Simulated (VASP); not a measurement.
# BP (F-43m) in VASP: further runs, part 2 of 2

VASP 6.6.1. Earlier steps stand in the parts before.

### 4 Dielectric tensor, r2SCAN (strain +3.0%)

File INCAR:

```
SYSTEM = BP
ALGO = Normal
EDIFF = 1E-8
ENCUT = 520
ISIF = 2
ISMEAR = 0
LASPH = .True.
LCALCEPS = .True.
LCHARG = .False.
LMIXTAU = .True.
LREAL = .False.
LWAVE = .False.
METAGGA = R2SCAN
NELM = 100
PREC = Accurate
SIGMA = 0.01
```

File KPOINTS:

```
k-points
0
Gamma
  8 8 8
  0 0 0
```

File POSCAR:

```
BP
1.0
    0.0000000000      2.3363651390      2.3363651390
    2.3363651390      0.0000000000      2.3363651390
    2.3363651390      2.3363651390      0.0000000000
B P
1 1
Direct
    0.0000000000      0.0000000000      0.0000000000
    0.2500000000      0.2500000000      0.2500000000
```

Potentials or basis: VASP PAW PBE potentials, release 64 (B, P).

Command:

```bash
$ cat potpaw_PBE.64/B/POTCAR potpaw_PBE.64/P/POTCAR > POTCAR
$ mpirun -np 1 vasp_std > vasp.out
```

OUTCAR:

```text
SYSTEM = BP
   EDIFF = 1E-8
   ENCUT = 520
   ISIF = 2
   ISMEAR = 0
   LASPH = .True.
   LREAL = .False.
   METAGGA = R2SCAN
   NELM = 100
   PREC = Accurate

 ion  position               nearest neighbor table
   1  0.000  0.000  0.000-   2 2.02   2 2.02   2 2.02   2 2.02
   2  0.250  0.250  0.250-   1 2.02   1 2.02   1 2.02   1 2.02

  LATTYP: Found a face centered cubic cell.
 ALAT       =     4.6727302780

  Lattice vectors:

 A1 = (   0.0000000000,   2.3363651390,   2.3363651390)
 A2 = (   2.3363651390,   0.0000000000,   2.3363651390)
 A3 = (   2.3363651390,   2.3363651390,   0.0000000000)

Analysis of symmetry for initial positions (statically):
=====================================================================
 Subroutine PRICEL returns:
 Original cell was already a primitive cell.

 Routine SETGRP: Setting up the symmetry group for a
 face centered cubic supercell.

 Subroutine GETGRP returns: Found 24 space group operations
 (whereof 24 operations were pure point group operations)
 out of a pool of 48 trial point group operations.

The static configuration has the point symmetry T_d .

Analysis of symmetry for dynamics (positions and initial velocities):
=====================================================================
 Subroutine PRICEL returns:
 Original cell was already a primitive cell.

 Routine SETGRP: Setting up the symmetry group for a
 face centered cubic supercell.

 Subroutine GETGRP returns: Found 24 space group operations
 (whereof 24 operations were pure point group operations)
 out of a pool of 48 trial point group operations.

The dynamic configuration has the point symmetry T_d .

 Subroutine INISYM returns: Found 24 space group operations
[... 409 lines left out ...]
      1      -5.2931      2.00000
      2      -1.9922      2.00000
      3       1.9031      2.00000
      4       3.3587      2.00000
      5   10000.0000      0.00000
      6   10000.0000      0.00000
      7   10000.0000      0.00000
      8   10000.0000      0.00000

 [... further k-points ...]

------------------------ aborting loop because EDIFF is reached ----------------------------------------

            Ionic dipole moment: p[ion]=(     5.84091     5.84091     5.84091 ) |e| Angst

 Total electronic dipole moment: p[elc]=(     0.00186     0.00186     0.01272 ) |e| Angst

 MACROSCOPIC STATIC DIELECTRIC TENSOR (including local field effects)
 ------------------------------------------------------
           8.707496     0.000000    -0.000000
           0.000000     8.707496    -0.000000
           0.000000     0.000000     8.707496
 ------------------------------------------------------

 PIEZOELECTRIC TENSOR (including local field effects) (e Angst)
          XX          YY          ZZ          XY          YZ          ZX
  --------------------------------------------------------------------------------
  x     0.00000    -0.00000    -0.00000    -0.00000    -0.10862     0.00000
  y     0.00000    -0.00000     0.00000     0.00000     0.00000    -0.10862
  z     0.00000     0.00000     0.00000    -0.10862     0.00000    -0.00000

 PIEZOELECTRIC TENSOR (including local field effects) (C/m^2)
          XX          YY          ZZ          XY          YZ          ZX
  --------------------------------------------------------------------------------
  x     0.00000    -0.00000    -0.00000    -0.00000    -0.06823     0.00000
  y     0.00000    -0.00000     0.00000     0.00000     0.00000    -0.06823
  z     0.00000     0.00000     0.00000    -0.06823     0.00000    -0.00000

 BORN EFFECTIVE CHARGES (including local field effects) (in |e|, cummulative output)
 ---------------------------------------------------------------------------------
 ion    1
    1    -0.15109     0.00000     0.00000
    2     0.00000    -0.15109     0.00000
    3     0.00000     0.00000    -0.15109
 ion    2
    1     0.15109    -0.00000     0.00000
    2     0.00000     0.15109     0.00000
    3    -0.00000    -0.00000     0.15109

  FORCE on cell =-STRESS in cart. coord.  units (eV):
  Direction    XX          YY          ZZ          XY          YZ          ZX
  --------------------------------------------------------------------------------------
  -------------------------------------------------------------------------------------
  Total       -2.0884653     -2.0884653     -2.0884653      0.0000000      0.0000000      0.0000000
  in kB     -131.1854604   -131.1854604   -131.1854604      0.0000000      0.0000000      0.0000000
  external PRESSURE =    -131.1854604 kB  Pullay stress =       0.0000000 kB

 VOLUME and BASIS-vectors are now :
 -----------------------------------------------------------------------------
  energy-cutoff  :      520.00
  volume of cell :       25.51
      direct lattice vectors                 reciprocal lattice vectors
     0.000000000  2.336365139  2.336365139    -0.214007644  0.214007644  0.214007644
     2.336365139  0.000000000  2.336365139     0.214007644 -0.214007644  0.214007644
     2.336365139  2.336365139  0.000000000     0.214007644  0.214007644 -0.214007644

 POSITION                                       TOTAL-FORCE (eV/Angst)
 -----------------------------------------------------------------------------------
      0.00000      0.00000      0.00000        -0.000000      0.000000      0.000000
      1.16818      1.16818      1.16818         0.000000     -0.000000     -0.000000
 -----------------------------------------------------------------------------------
    total drift:                                0.000000      0.000000      0.000000

  FREE ENERGIE OF THE ION-ELECTRON SYSTEM (eV)
  ---------------------------------------------------
  free  energy   TOTEN  =       -17.2126997020 eV

  energy  without entropy=      -17.2126997020  energy(sigma->0) =      -17.21269970
```

Wall time 20 min (1 thread of Intel Xeon Platinum 8488C (Sapphire Rapids), shared host); peak memory 0.28 GiB.

Results:

```
Band gap on the k mesh                  : 1.58 eV (least direct gap 3.52 eV)
Electronic dielectric tensor (diagonal) : 8.71
Born charges (mean of the diagonal)     : B -0.15; P +0.15 e
```

Electronic dielectric tensor:
```
8.71 0.00 0.00
0.00 8.71 0.00
0.00 0.00 8.71
```

Born effective charge tensors (e):
atom 1, B
```
-0.15  0.00  0.00
 0.00 -0.15  0.00
 0.00  0.00 -0.15
```
atom 2, P
```
0.15 0.00 0.00
0.00 0.15 0.00
0.00 0.00 0.15
```

Dipole moments of the cell (e·Å, modulo the quantum; the electronic one includes what the last applied field induces): ionic 5.841, 5.841, 5.841; electronic 0.002, 0.002, 0.013

Caveat: the cell differs from its parent crystal (strain +3.0%); the PAW data sets were made with another functional, which shifts forces and pressure a little. A k mesh can miss the band edges.

### 5 Dielectric tensor, r2SCAN (strain +4.0%)

File INCAR:

```
PREC = Accurate
ENCUT = 520
EDIFF = 1E-8
ISMEAR = 0
SIGMA = 0.01
LREAL = F
LASPH = T
NELM = 60
ALGO = Normal
ISIF = 2
LWAVE = F
LCHARG = F
METAGGA = R2SCAN
LMIXTAU = T
LCALCEPS = T
```

File KPOINTS:

```
regular mesh
0
Gamma
  8 8 8
```

File POSCAR:

```
BP
1.0
    0.0000000000      2.3590482957      2.3590482957
    2.3590482957      0.0000000000      2.3590482957
    2.3590482957      2.3590482957      0.0000000000
B P
1 1
Direct
    0.0000000000      0.0000000000      0.0000000000
    0.2500000000      0.2500000000      0.2500000000
```

Potentials or basis: VASP PAW PBE potentials, release 64 (B, P).

Command:

```bash
$ cat potpaw_PBE.64/B/POTCAR potpaw_PBE.64/P/POTCAR > POTCAR
$ mpirun -np 1 vasp_std > vasp.out
```

OUTCAR:

```text
PREC = Accurate
   ENCUT = 520
   EDIFF = 1E-8
   ISMEAR = 0
   LREAL = F
   LASPH = T
   NELM = 60
   ISIF = 2
   METAGGA = R2SCAN

 ion  position               nearest neighbor table
   1  0.000  0.000  0.000-   2 2.04   2 2.04   2 2.04   2 2.04
   2  0.250  0.250  0.250-   1 2.04   1 2.04   1 2.04   1 2.04

  LATTYP: Found a face centered cubic cell.
 ALAT       =     4.7180965914

  Lattice vectors:

 A1 = (   0.0000000000,   2.3590482957,   2.3590482957)
 A2 = (   2.3590482957,   0.0000000000,   2.3590482957)
 A3 = (   2.3590482957,   2.3590482957,   0.0000000000)

Analysis of symmetry for initial positions (statically):
=====================================================================
 Subroutine PRICEL returns:
 Original cell was already a primitive cell.

 Routine SETGRP: Setting up the symmetry group for a
 face centered cubic supercell.

 Subroutine GETGRP returns: Found 24 space group operations
 (whereof 24 operations were pure point group operations)
 out of a pool of 48 trial point group operations.

The static configuration has the point symmetry T_d .

Analysis of symmetry for dynamics (positions and initial velocities):
=====================================================================
 Subroutine PRICEL returns:
 Original cell was already a primitive cell.

 Routine SETGRP: Setting up the symmetry group for a
 face centered cubic supercell.

 Subroutine GETGRP returns: Found 24 space group operations
 (whereof 24 operations were pure point group operations)
 out of a pool of 48 trial point group operations.

The dynamic configuration has the point symmetry T_d .

 Subroutine INISYM returns: Found 24 space group operations
 (whereof 24 operations are pure point group operations),
 and found     1 'primitive' translations

----------------------------------------------------------------------------------------

                                     Primitive cell

  volume of cell :      26.2567

  direct lattice vectors                    reciprocal lattice vectors
     0.000000000  2.359048296  2.359048296    -0.211949879  0.211949879  0.211949879
     2.359048296  0.000000000  2.359048296     0.211949879 -0.211949879  0.211949879
     2.359048296  2.359048296  0.000000000     0.211949879  0.211949879 -0.211949879

  length of vectors
     3.336198094  3.336198094  3.336198094     0.367107958  0.367107958  0.367107958

  position of ions in fractional coordinates (direct lattice)
     0.000000000  0.000000000  0.000000000
     0.250000000  0.250000000  0.250000000

  ion indices of the primitive-cell ions
   primitive index   ion index
                 1           1
                 2           2

----------------------------------------------------------------------------------------

 KPOINTS: regular mesh

Automatic generation of k-mesh.
[... 78 lines left out ...]
   NUPDOWN=      -1.0000    fix difference up-down
   EMIN   =  10.00;   EMAX   =-10.00  energy-range for DOS
   EFERMI =   0.00;   METHOD = LEGACY
   ISMEAR =     0;   SIGMA  =   0.01  broadening in eV -4-tet -1-fermi 0-gaus
   EFERMI_NEDOS =   21; number of points for ismear=-14 and -15
   IALGO  =     38    algorithm
   IMIX   =      4    mixing-type and parameters
     AMIX     =   0.40;   BMIX     =  1.00
     AMIX_MAG =   1.60;   BMIX_MAG =  1.00
  volume/ion in A,a.u.               =      13.13        88.59
  Fermi-wavevector in a.u.,A,eV,Ry     =   1.101602  2.081726 16.511033  1.213527
  Thomas-Fermi vector in A             =   2.238032
   LORBIT       =      0    0 simple, 1 ext, 2 COOP (PROOUT), +10 PAW based schemes
   METAGGA = R2SCAN    functional components
   LHFCALC =     F    Hartree Fock is set to
   AEXX    =    0.0000 exact exchange contribution
   IVDW    =     0    specifies the selected vdW correction
   LEPSILON=     F    determine dielectric tensor
   LRPA    =     F    only Hartree local field effects (RPA)
   LRPA       =     F
 non-spin polarized calculation
 Gauss-broadening in eV      SIGMA  =   0.01
  energy-cutoff  :      520.00
  volume of cell :       26.26
 maximum number of plane-waves:       725
 NGX is ok and might be reduce to    28

 number of electron       8.0000001 magnetization

 Free energy of the ion-electron system (eV)
  ---------------------------------------------------
  ext. energy  EPLUGINS =         0.00000000
  ---------------------------------------------------
  free energy    TOTEN  =       -17.14402772 eV

  energy without entropy =      -17.14402772  energy(sigma->0) =      -17.14402772

 E-fermi :   6.1007     XC(G=0): -10.9798

 val. band max:        6.0512442156   @ k =   0.0000   0.0000   0.0000
 cond. band min:   10000.0000000000   @ k =   0.0000   0.0000   0.0000
 fundamental gap:   9993.9487557844
 Fermi energy:         6.1007028858

 k-point     1 :       0.0000    0.0000    0.0000
  band No.  band energies     occupation
      1      -9.1668      2.00000
      2       6.0506      2.00000
      3       6.0509      2.00000
      4       6.0512      2.00000
      5   10000.0000      0.00000
      6   10000.0000      0.00000
      7   10000.0000      0.00000
      8   10000.0000      0.00000
[... 243 lines left out ...]
 k-point    24 :      -0.3750    0.2500    0.1250
  band No.  band energies     occupation
      1      -5.4881      2.00000
      2      -2.1445      2.00000
      3       1.6786      2.00000
      4       3.1219      2.00000
      5   10000.0000      0.00000
      6   10000.0000      0.00000
      7   10000.0000      0.00000
      8   10000.0000      0.00000

 [... further k-points ...]

------------------------ aborting loop because EDIFF is reached ----------------------------------------

            Ionic dipole moment: p[ion]=(     5.89762     5.89762     5.89762 ) |e| Angst

 Total electronic dipole moment: p[elc]=(     0.00212     0.00212     0.01335 ) |e| Angst

 MACROSCOPIC STATIC DIELECTRIC TENSOR (including local field effects)
 ------------------------------------------------------
           8.748306     0.000000     0.000000
          -0.000000     8.748306     0.000000
          -0.000000     0.000000     8.748306
 ------------------------------------------------------

 PIEZOELECTRIC TENSOR (including local field effects) (e Angst)
          XX          YY          ZZ          XY          YZ          ZX
  --------------------------------------------------------------------------------
  x    -0.00000    -0.00000    -0.00000     0.00000    -0.17762    -0.00000
  y    -0.00000    -0.00000    -0.00000     0.00000     0.00000    -0.17762
  z     0.00000     0.00000    -0.00000    -0.17762    -0.00000    -0.00000

 PIEZOELECTRIC TENSOR (including local field effects) (C/m^2)
          XX          YY          ZZ          XY          YZ          ZX
  --------------------------------------------------------------------------------
  x    -0.00000    -0.00000    -0.00000     0.00000    -0.10838    -0.00000
  y    -0.00000    -0.00000    -0.00000     0.00000     0.00000    -0.10838
  z     0.00000     0.00000    -0.00000    -0.10838    -0.00000    -0.00000

 BORN EFFECTIVE CHARGES (including local field effects) (in |e|, cummulative output)
 ---------------------------------------------------------------------------------
 ion    1
    1    -0.05828     0.00000    -0.00000
    2     0.00000    -0.05828     0.00000
    3     0.00000     0.00000    -0.05828
 ion    2
    1     0.05828     0.00000    -0.00000
    2     0.00000     0.05828     0.00000
    3    -0.00000     0.00000     0.05828

  FORCE on cell =-STRESS in cart. coord.  units (eV):
  Direction    XX          YY          ZZ          XY          YZ          ZX
  --------------------------------------------------------------------------------------
  -------------------------------------------------------------------------------------
  Total       -2.6766683     -2.6766683     -2.6766683     -0.0000000      0.0000000     -0.0000000
  in kB     -163.3295024   -163.3295024   -163.3295024     -0.0000000      0.0000000     -0.0000000
  external PRESSURE =    -163.3295024 kB  Pullay stress =       0.0000000 kB

 VOLUME and BASIS-vectors are now :
 -----------------------------------------------------------------------------
  energy-cutoff  :      520.00
  volume of cell :       26.26
      direct lattice vectors                 reciprocal lattice vectors
     0.000000000  2.359048296  2.359048296    -0.211949879  0.211949879  0.211949879
     2.359048296  0.000000000  2.359048296     0.211949879 -0.211949879  0.211949879
     2.359048296  2.359048296  0.000000000     0.211949879  0.211949879 -0.211949879

 POSITION                                       TOTAL-FORCE (eV/Angst)
 -----------------------------------------------------------------------------------
      0.00000      0.00000      0.00000         0.000000     -0.000000      0.000000
      1.17952      1.17952      1.17952        -0.000000      0.000000     -0.000000
 -----------------------------------------------------------------------------------
    total drift:                                0.000000      0.000000      0.000000

  FREE ENERGIE OF THE ION-ELECTRON SYSTEM (eV)
  ---------------------------------------------------
  free  energy   TOTEN  =       -17.1440277250 eV

  energy  without entropy=      -17.1440277250  energy(sigma->0) =      -17.14402772
```

It took 23 min on 1 thread of Intel Xeon Platinum 8488C (Sapphire Rapids), shared host; peak memory 0.29 GiB.

Results:

```
Band gap on the k mesh                  : 1.61 eV (least direct gap 3.49 eV)
Electronic dielectric tensor (diagonal) : 8.75
Born charges (mean of the diagonal)     : B -0.06; P +0.06 e
```

Electronic dielectric tensor:
```
8.75 0.00 0.00
0.00 8.75 0.00
0.00 0.00 8.75
```

Born effective charge tensors (e):
atom 1, B
```
-0.06  0.00  0.00
 0.00 -0.06  0.00
 0.00  0.00 -0.06
```
atom 2, P
```
0.06 0.00 0.00
0.00 0.06 0.00
0.00 0.00 0.06
```

Dipole moments of the cell (e·Å, modulo the quantum; the electronic one includes what the last applied field induces): ionic 5.898, 5.898, 5.898; electronic 0.002, 0.002, 0.013

Caveat: the cell differs from its parent crystal (strain +4.0%); the PAW data sets were made with another functional, which shifts forces and pressure a little. A k mesh can miss the band edges.

### 6 The runs side by side

| cell | gap on the mesh (eV) |
| --- | --- |
| a = 3.240 Å, angles 60.0°, 2 atoms | 1.51 |
| a = 3.272 Å, angles 60.0°, 2 atoms | 1.55 |
| a = 3.304 Å, angles 60.0°, 2 atoms | 1.58 |
| a = 3.336 Å, angles 60.0°, 2 atoms | 1.61 |

Alike in all rows: task dielectric tensor; level r2SCAN; potentials or basis VASP PAW PBE potentials, release 64 (B, P); no spin polarisation; k mesh 8 × 8 × 8; cutoff (eV) 520; smearing gaussian 0.01 eV.

Caveats: the PAW data sets were made with another functional, which shifts forces and pressure a little.

Absolute energies hang on the potentials; compare differences alone.

Where the log of VASP gives a gap of about 10000 eV, its empty bands hold a placeholder energy. The results here don't use that gap.

Refining the calculation:

The output of some of the VASP runs behind these results holds a warning:

```
One or more components of EFIELD_PEAD are too large for comfort. In
all probability, you are too near to the onset of Zener tunneling.
Possible SOLUTIONS:
) Choose a smaller electric field.
) Use a less dense grid of k-points.
```

The finite field is too strong for this gap and k mesh. Near the onset of Zener tunnelling the polarised state is no longer stable, and the response needn't be linear. A weaker field also needs a tight EDIFF, as the signal shrinks with it.

Each run in the table below was done again with the change shown and all else as before. The warning no longer appears. No other runs are compared here.

| run | change | quantity | first run | second run |
| --- | --- | --- | --- | --- |
| BP, r2SCAN, 8×8×8 mesh, input cell of 12.75 Å³ per atom | EFIELD_PEAD default → 0.002 0.002 0.002 | largest Born charge in size, mean of the diagonal (e) | 0.15 | 0.14 |
| BP, r2SCAN, 8×8×8 mesh, input cell of 13.13 Å³ per atom | EFIELD_PEAD default → 0.002 0.002 0.002 | largest Born charge in size, mean of the diagonal (e) | 0.06 | 0.05 |

The changes in the table are small in absolute terms, which could only be known by checking.

All runs used VASP 6.6.1, the later ones in a build with local bug fixes. The second runs took 9.9 min to 13 min each on one core of an Intel Xeon, on a shared host.
